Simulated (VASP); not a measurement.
# Cr (P2_13) in VASP: a series of runs

Runs on Cr. Level: PBE. Tasks: relaxation of cell and atoms, single point.

All numbers are computed with VASP 6.6.1; they aren't measurements. Logs are shortened: lines on timing, memory, paths and dates and some standing lists are left out, and cuts for length are marked.

## Step 1: The cell of the first run

The structure is cubic, space group P2_13 (No. 198). The conventional cell has a = 3.932 Å, b = 3.932 Å, c = 3.932 Å, α = 90.00°, β = 90.00°, γ = 90.00°. Within 3.5 Å of Cr (site symmetry 3) lie 12 Cr at 2.63 to 2.96 Å.

## Step 2: Relaxation of cell and atoms, PBE

The input, INCAR:

```
SYSTEM = Cr
PREC = Accurate
ENCUT = 600
EDIFF = 1E-7
ISMEAR = 0
SIGMA = 0.1
LREAL = .False.
LASPH = .True.
NELM = 60
ALGO = Normal
ISIF = 3
LWAVE = .False.
LCHARG = .False.
GGA = PE
IBRION = 2
NSW = 90
EDIFFG = -0.04
```

The input, KPOINTS:

```
Automatic mesh
0
Gamma
  4 4 4
  0 0 0
```

The input, POSCAR:

```
Cr
1.0
    3.9324309181      0.0000000000      0.0000000000
    0.0000000000      3.9324309181      0.0000000000
    0.0000000000      0.0000000000      3.9324309181
Cr
4
Direct
    0.0300000000      0.0300000000      0.0300000000
    0.4700000000      0.9700000000      0.5300000000
    0.5300000000      0.4700000000      0.9700000000
    0.9700000000      0.5300000000      0.4700000000
```

Potentials or basis: VASP PAW PBE potentials, release 64 (Cr_pv).

Started as:

```console
$ cat potpaw_PBE.64/Cr_pv/POTCAR > POTCAR
$ mpirun -np 1 vasp_std > vasp.out
```

OUTCAR:

```text
SYSTEM = Cr
   PREC = Accurate
   ENCUT = 600
   EDIFF = 1E-7
   ISMEAR = 0
   LREAL = .False.
   LASPH = .True.
   NELM = 60
   ISIF = 3
   GGA = PE
   IBRION = 2
   NSW = 90
   EDIFFG = -0.04

 ion  position               nearest neighbor table
   1  0.030  0.030  0.030-   2 2.63   3 2.63   4 2.63   2 2.63   4 2.63   3 2.63   4 2.96   4 2.96
                             2 2.96   3 2.96   2 2.96   3 2.96
   2  0.470  0.970  0.530-   1 2.63   3 2.63   4 2.63   1 2.63   3 2.63   4 2.63   1 2.96   3 2.96
                             1 2.96   3 2.96   4 2.96   4 2.96
   3  0.530  0.470  0.970-   1 2.63   2 2.63   4 2.63   4 2.63   2 2.63   1 2.63   2 2.96   1 2.96
                             1 2.96   2 2.96   4 2.96   4 2.96
   4  0.970  0.530  0.470-   1 2.63   2 2.63   3 2.63   3 2.63   1 2.63   2 2.63   3 2.96   1 2.96
                             3 2.96   2 2.96   1 2.96   2 2.96

  LATTYP: Found a simple cubic cell.
 ALAT       =     3.9324309181

  Lattice vectors:

 A1 = (   3.9324309181,   0.0000000000,   0.0000000000)
 A2 = (   0.0000000000,   3.9324309181,   0.0000000000)
 A3 = (   0.0000000000,   0.0000000000,   3.9324309181)

Analysis of symmetry for initial positions (statically):
=====================================================================
 Subroutine PRICEL returns:
 Original cell was already a primitive cell.

 Routine SETGRP: Setting up the symmetry group for a
 simple cubic supercell.

 Subroutine GETGRP returns: Found 12 space group operations
 (whereof  3 operations were pure point group operations)
 out of a pool of 48 trial point group operations.

The static configuration has the point symmetry C_3 .
 The point group associated with its full space group is T   .

Analysis of symmetry for dynamics (positions and initial velocities):
=====================================================================
 Subroutine PRICEL returns:
 Original cell was already a primitive cell.

 Routine SETGRP: Setting up the symmetry group for a
 simple cubic supercell.

 Subroutine GETGRP returns: Found 12 space group operations
 (whereof  3 operations were pure point group operations)
 out of a pool of 48 trial point group operations.

The dynamic configuration has the point symmetry C_3 .
 The point group associated with its full space group is T   .

 Subroutine INISYM returns: Found 12 space group operations
 (whereof  3 operations are pure point group operations),
 and found     1 'primitive' translations

----------------------------------------------------------------------------------------

                                     Primitive cell

  volume of cell :      60.8112

  direct lattice vectors                    reciprocal lattice vectors
     3.932430918  0.000000000  0.000000000     0.254295631  0.000000000  0.000000000
     0.000000000  3.932430918  0.000000000     0.000000000  0.254295631  0.000000000
     0.000000000  0.000000000  3.932430918     0.000000000  0.000000000  0.254295631

  length of vectors
     3.932430918  3.932430918  3.932430918     0.254295631  0.254295631  0.254295631

  position of ions in fractional coordinates (direct lattice)
     0.030000000  0.030000000  0.030000000
     0.470000000  0.970000000  0.530000000
     0.530000000  0.470000000  0.970000000
     0.970000000  0.530000000  0.470000000

  ion indices of the primitive-cell ions
   primitive index   ion index
                 1           1
                 2           2
                 3           3
                 4           4

----------------------------------------------------------------------------------------

 KPOINTS: Automatic mesh

Automatic generation of k-mesh.
 Grid dimensions read from file:
 generate k-points for:    4    4    4

 Generating k-lattice:

  Cartesian coordinates                     Fractional coordinates (reciprocal lattice)
     0.063573908  0.000000000  0.000000000     0.250000000  0.000000000  0.000000000
     0.000000000  0.063573908  0.000000000     0.000000000  0.250000000  0.000000000
     0.000000000  0.000000000  0.063573908     0.000000000  0.000000000  0.250000000

  Length of vectors
     0.063573908  0.063573908  0.063573908

  Shift w.r.t. Gamma in fractional coordinates (k-lattice)
     0.000000000  0.000000000  0.000000000

 Subroutine IBZKPT returns following result:
 ===========================================

 Found     11 irreducible k-points:

 Following reciprocal coordinates:
            Coordinates               Weight
  0.000000  0.000000  0.000000      1.000000
  0.250000  0.000000  0.000000      6.000000
  0.500000  0.000000  0.000000      3.000000
  0.250000  0.250000  0.000000     12.000000
  0.500000  0.250000  0.000000      6.000000
 -0.250000  0.500000  0.000000      6.000000
  0.500000  0.500000  0.000000      3.000000
  0.250000  0.250000  0.250000      8.000000
  0.500000  0.250000  0.250000     12.000000
  0.500000  0.500000  0.250000      6.000000
  0.500000  0.500000  0.500000      1.000000
   k-points           NKPTS =     11   k-points in BZ     NKDIM =     11   number of bands    NBANDS=     28
   number of dos      NEDOS =    301   number of ions     NIONS =      4
   total plane-waves  NPLWV =  32768
   dimension x,y,z NGX =    32 NGY =   32 NGZ =   32
   dimension x,y,z NGXF=    64 NGYF=   64 NGZF=   64
   ions per type =               4
   NGX,Y,Z   is equivalent  to a cutoff of  13.53, 13.53, 13.53 a.u.
   NGXF,Y,Z  is equivalent  to a cutoff of  27.06, 27.06, 27.06 a.u.
 SYSTEM =  Cr
   PREC   = accura    normal or accurate (medium, high low for compatibility)
   ISTART =      0    job   : 0-new  1-cont  2-samecut
   ICHARG =      2    charge: 1-file 2-atom 10-const
   ISPIN  =      1    spin polarized calculation?
   LNONCOLLINEAR =      F non collinear calculations
   LSORBIT =      F    spin-orbit coupling
   LASPH  =      T    aspherical Exc in radial PAW
   ENCUT  =  600.0 eV  44.10 Ry    6.64 a.u.   7.85  7.85  7.85*2*pi/ulx,y,z
   NELM   =     60;   NELMIN=  2; NELMDL= -5     # of ELM steps
   EDIFF  = 0.1E-06   stopping-criterion for ELM
   LREAL  =      F    real-space projection
   EDIFFG = -.4E-01   stopping-criterion for IOM
   NSW    =     90    number of steps for IOM
   IBRION =      2    ionic relax: 0-MD 1-quasi-New 2-CG
   NFREE  =      1    steps in history (QN), initial steepest desc. (CG)
   ISIF   =      3    stress and relaxation
   ISYM   =      2    0-nonsym 1-usesym 2-fastsym
   POTIM  = 0.5000    time-step for ionic-motion
   TEBEG  =    0.0;   TEEND  =   0.0 temperature during run
   PSTRESS=    0.0 pullay stress
   NELECT =      48.0000    total number of electrons
   NUPDOWN=      -1.0000    fix difference up-down
   EMIN   =  10.00;   EMAX   =-10.00  energy-range for DOS
   EFERMI =   0.00;   METHOD = LEGACY
   ISMEAR =     0;   SIGMA  =   0.10  broadening in eV -4-tet -1-fermi 0-gaus
   EFERMI_NEDOS =   21; number of points for ismear=-14 and -15
   IALGO  =     38    algorithm
   IMIX   =      4    mixing-type and parameters
     AMIX     =   0.40;   BMIX     =  1.00
     AMIX_MAG =   1.60;   BMIX_MAG =  1.00
  volume/ion in A,a.u.               =      15.20       102.59
  Fermi-wavevector in a.u.,A,eV,Ry     =   1.512960  2.859080 31.144392  2.289048
  Thomas-Fermi vector in A             =   2.622815
   LORBIT       =      0    0 simple, 1 ext, 2 COOP (PROOUT), +10 PAW based schemes
   GGA     = PE    functional components
   LHFCALC =     F    Hartree Fock is set to
   AEXX    =    0.0000 exact exchange contribution
   IVDW    =     0    specifies the selected vdW correction
   LEPSILON=     F    determine dielectric tensor
   LRPA    =     F    only Hartree local field effects (RPA)
 conjugate gradient relaxation of ions
 non-spin polarized calculation
 Gauss-broadening in eV      SIGMA  =   0.10
  energy-cutoff  :      600.00
  volume of cell :       60.81
 maximum number of plane-waves:      2048
   NGX = 15   NGY = 15   NGZ = 15

--------------------------------------- Ionic step        1  -------------------------------------------

 number of electron      48.0000044 magnetization

 Free energy of the ion-electron system (eV)
  ---------------------------------------------------
  ext. energy  EPLUGINS =         0.00000000
  ---------------------------------------------------
  free energy    TOTEN  =       -34.67808189 eV

  energy without entropy =      -34.63064003  energy(sigma->0) =      -34.65436096

------------------------ aborting loop because EDIFF is reached ----------------------------------------

  FORCE on cell =-STRESS in cart. coord.  units (eV):
  Direction    XX          YY          ZZ          XY          YZ          ZX
  --------------------------------------------------------------------------------------
  -------------------------------------------------------------------------------------
  Total      -11.9860215    -11.9860215    -11.9860215     -0.0000000      0.0000000      0.0000000
  in kB     -315.7928766   -315.7928766   -315.7928766     -0.0000000      0.0000000      0.0000000
  external PRESSURE =    -315.7928766 kB  Pullay stress =       0.0000000 kB
[... 95 lines left out ...]
  FREE ENERGIE OF THE ION-ELECTRON SYSTEM (eV)
  ---------------------------------------------------
  free  energy   TOTEN  =       -36.1529885364 eV

  energy  without entropy=      -36.1146904991  energy(sigma->0) =      -36.13383952

 E-fermi :   9.5295     XC(G=0): -13.1935

 val. band max:        9.5145443579   @ k =   0.2500   0.0000   0.0000
 cond. band min:       9.6517588231   @ k =   0.2500   0.2500   0.0000
 fundamental gap:      0.1372144652
 Fermi energy:         9.5294928073

 k-point     1 :       0.0000    0.0000    0.0000
  band No.  band energies     occupation
      1     -33.5482      2.00000
      2     -33.5482      2.00000
      3     -33.5482      2.00000
      4     -33.1414      2.00000
      5     -33.1414      2.00000
      6     -33.1414      2.00000
[... 330 lines left out ...]
     27      10.3308      0.00000
     28      10.3308      0.00000

[... ionic steps 4 to 9 ...]

--------------------------------------- Ionic step       10  -------------------------------------------

 number of electron      47.9999997 magnetization

------------------------ aborting loop because EDIFF is reached ----------------------------------------

  FORCE on cell =-STRESS in cart. coord.  units (eV):
  Direction    XX          YY          ZZ          XY          YZ          ZX
  --------------------------------------------------------------------------------------
  -------------------------------------------------------------------------------------
  Total       -0.1610862     -0.1610862     -0.1610862     -0.0000000      0.0000000     -0.0000000
  in kB       -5.4062880     -5.4062880     -5.4062880     -0.0000000      0.0000000     -0.0000000
  external PRESSURE =      -5.4062880 kB  Pullay stress =       0.0000000 kB
[... 61 lines left out ...]
  energy  without entropy=      -36.4406207290  energy(sigma->0) =      -36.46295580

--------------------------------------- Ionic step       12  -------------------------------------------

 number of electron      47.9999977 magnetization

 Free energy of the ion-electron system (eV)
  ---------------------------------------------------
  ext. energy  EPLUGINS =         0.00000000
  ---------------------------------------------------
  free energy    TOTEN  =       -36.48708516 eV

  energy without entropy =      -36.44245917  energy(sigma->0) =      -36.46477217

 E-fermi :  10.2093     XC(G=0): -13.4911

 val. band max:       10.1938825038   @ k =   0.2500   0.0000   0.0000
 cond. band min:      10.3390149048   @ k =   0.5000   0.2500   0.2500
 fundamental gap:      0.1451324010
 Fermi energy:        10.2093447230

 k-point     1 :       0.0000    0.0000    0.0000
  band No.  band energies     occupation
      1     -32.8912      2.00000
      2     -32.8912      2.00000
      3     -32.8912      2.00000
      4     -32.4081      2.00000
      5     -32.4081      2.00000
      6     -32.4081      2.00000
[... 361 lines left out ...]
  FREE ENERGIE OF THE ION-ELECTRON SYSTEM (eV)
  ---------------------------------------------------
  free  energy   TOTEN  =       -36.4870851590 eV

  energy  without entropy=      -36.4424591748  energy(sigma->0) =      -36.46477217

 reached required accuracy - stopping structural energy minimisation
```

Wall time 4.2 min (1 thread of Intel Xeon Platinum 8488C (Sapphire Rapids), shared host); peak memory 0.19 GiB.

What came out:

* Free energy: -36.4871 eV
* Relaxed volume: 11.90 Å³/atom
* Relaxed cell: a = 3.624 Å, b = 3.624 Å, c = 3.624 Å, α = 90.00°, β = 90.00°, γ = 90.00°
* Space group after relaxing (to 0.05 Å): Fm-3m (No. 225)
* Energy gained by relaxing: 452.3 meV/atom
* Ionic steps: 12
* Pressure after relaxing: 0.0 GPa

Forces in eV/Å, atoms in the order of the input:
```
Cr  -0.001 -0.001 -0.001
Cr   0.001  0.001 -0.001
Cr  -0.001  0.001  0.001
Cr   0.001 -0.001  0.001
```

The path:
```
step  energy change (eV)  largest force (eV/Å)  pressure (GPa)  volume (Å³)
   1              0.0000                0.1816          -31.58        60.81
   2              0.9246                1.9250           90.59        38.07
   3             -1.4749                0.8720           -2.56        49.15
   4             -1.4799                0.9060           -0.53        48.69
   5             -1.4802                0.9223            0.55        48.46
   6             -1.6069                0.6944            1.28        47.98
   7             -1.7838                0.1602            5.31        46.66
   8             -1.7147                0.0040          -11.30        50.17
   9             -1.8046                0.0928           -0.65        47.76
  10             -1.8046                0.0941           -0.54        47.74
  11             -1.8072                0.0594           -0.35        47.69
  12             -1.8090                0.0025            0.03        47.61
```

Final structure:
```cif
data_structure
_symmetry_space_group_name_H-M 'P 1'
_symmetry_Int_Tables_number 1
_cell_length_a 3.6244
_cell_length_b 3.6244
_cell_length_c 3.6244
_cell_angle_alpha 90.000
_cell_angle_beta 90.000
_cell_angle_gamma 90.000
_cell_volume 47.61
loop_
_atom_site_label
_atom_site_type_symbol
_atom_site_fract_x
_atom_site_fract_y
_atom_site_fract_z
_atom_site_occupancy
Cr1 Cr 0.00010 0.00010 0.00010 1
Cr2 Cr 0.49990 0.99990 0.50010 1
Cr3 Cr 0.50010 0.49990 0.99990 1
Cr4 Cr 0.99990 0.50010 0.49990 1
```

Caveat: the k points lie up to 0.43 Å⁻¹ apart in the final cell; the volume moved by over 15 % at a fixed basis, so the end points are rough; the bands computed are all filled at some k points, so no gap is given; the run has no spin polarisation.

## Step 3: Single point, PBE, collinear spin, ferromagnetic start

The input, INCAR:

```
SYSTEM = Cr
PREC = Accurate
ENCUT = 520
EDIFF = 1E-7
ISMEAR = 0
SIGMA = 0.1
LREAL = .FALSE.
LASPH = .TRUE.
NELM = 150
ALGO = Fast
ISIF = 2
LWAVE = .FALSE.
LCHARG = .FALSE.
ISPIN = 2
MAGMOM = 3 3 3 3
LORBIT = 11
LMAXMIX = 4
GGA = PE
NBANDS = 36
```

The input, KPOINTS:

```
regular mesh
0
G
  4 4 4
  0 0 0
```

POSCAR is that of step 2.

Potentials or basis: VASP PAW PBE potentials, release 64 (Cr_pv).

Started as:

```console
$ cat potpaw_PBE.64/Cr_pv/POTCAR > POTCAR
$ mpirun -np 1 vasp_std > vasp.out
```

It took 9.5 min on 1 thread of Intel Xeon Platinum 8488C (Sapphire Rapids), shared host; peak memory 0.2 GiB.

The run converged. Its results:

| Property | Result |
| --- | --- |
| Free energy | -34.6788 eV |
| Pressure | -31.5 GPa |
| Largest force | 0.181 eV/Å |
| Net moment | 0.04 μB per cell |
| Valence electrons inside the program's atomic spheres | Cr 10.65 |

Forces on the atoms (eV/Å):
```
Cr  -0.105 -0.105 -0.105
Cr   0.105  0.105 -0.105
Cr  -0.105  0.105  0.105
Cr   0.105 -0.105  0.105
```

Levels at points of the mesh, in eV from the Fermi level:
Spin up:
| k point | band 22 | band 23 | band 24 | band 25 | band 26 | band 27 |
| --- | --- | --- | --- | --- | --- | --- |
| (0.00, 0.00, 0.00) | -0.33 | 0.91 | 0.91 | 1.32 | 1.32 | 1.32 |
| (0.50, 0.00, 0.00) | -1.06 | -0.13 | -0.13 | 0.62 | 0.62 | 0.67 |
| (0.50, 0.50, 0.00) | -0.95 | -0.57 | -0.57 | 0.22 | 0.22 | 0.53 |
| (0.50, 0.50, 0.50) | -0.41 | -0.41 | -0.41 | 0.53 | 0.53 | 0.53 |
Spin down:
```tsv
k point	band 21	band 22	band 23	band 24	band 25	band 26	band 27	band 28
(0.00, 0.00, 0.00)	-0.32	-0.32	0.92	0.92	1.33	1.33	1.33	1.54
(0.50, 0.00, 0.00)	-1.05	-1.05	-0.12	-0.12	0.63	0.63	0.68	0.68
(0.50, 0.50, 0.00)	-0.95	-0.95	-0.56	-0.56	0.23	0.23	0.54	0.54
(0.50, 0.50, 0.50)	-0.40	-0.40	-0.40	-0.40	0.54	0.54	0.54	0.54
```

Caveat: the k points lie up to 0.40 Å⁻¹ apart; the starting moments collapsed, and a magnetic state may lie lower.

Checking the settings:

There is a warning in the output of one of the VASP runs behind these results (Cr, PBE, 4×4×4 mesh):

```
Your highest band is occupied at some k-points! Unless you are
performing a calculation for an insulator or semiconductor, without
unoccupied bands, you have included TOO FEW BANDS!! Please increase
the parameter NBANDS in file INCAR to ensure that the highest band
is unoccupied at all k-points. It is always recommended to include
a few unoccupied bands to accelerate the convergence of
molecular-dynamics runs (even for insulators or semiconductors),
since the presence of unoccupied bands improves wavefunction
prediction and helps to suppress 'band-crossings'.
```

With 28 bands the highest one wasn't always empty. A run without an empty band can't tell whether further states should be occupied, and if they should, its results are off.

The run was repeated with this line in the INCAR, and nothing else changed:

```
NBANDS = 40
```

The warning no longer appears.

|  | first run | second run |
| --- | --- | --- |
| energy per atom, σ → 0 (eV) | -9.1162 | -9.1162 |
| relaxed volume per atom (Å³) | 11.90 | 11.90 |
| relaxed length of the first cell vector (Å) | 3.624 | 3.624 |

Here the values hardly move, which could only be known by checking.

Both runs used VASP 6.6.1, the later one in a build with local bug fixes. The second took 156 s on one core of an Intel Xeon 6975P-C, on a shared host.
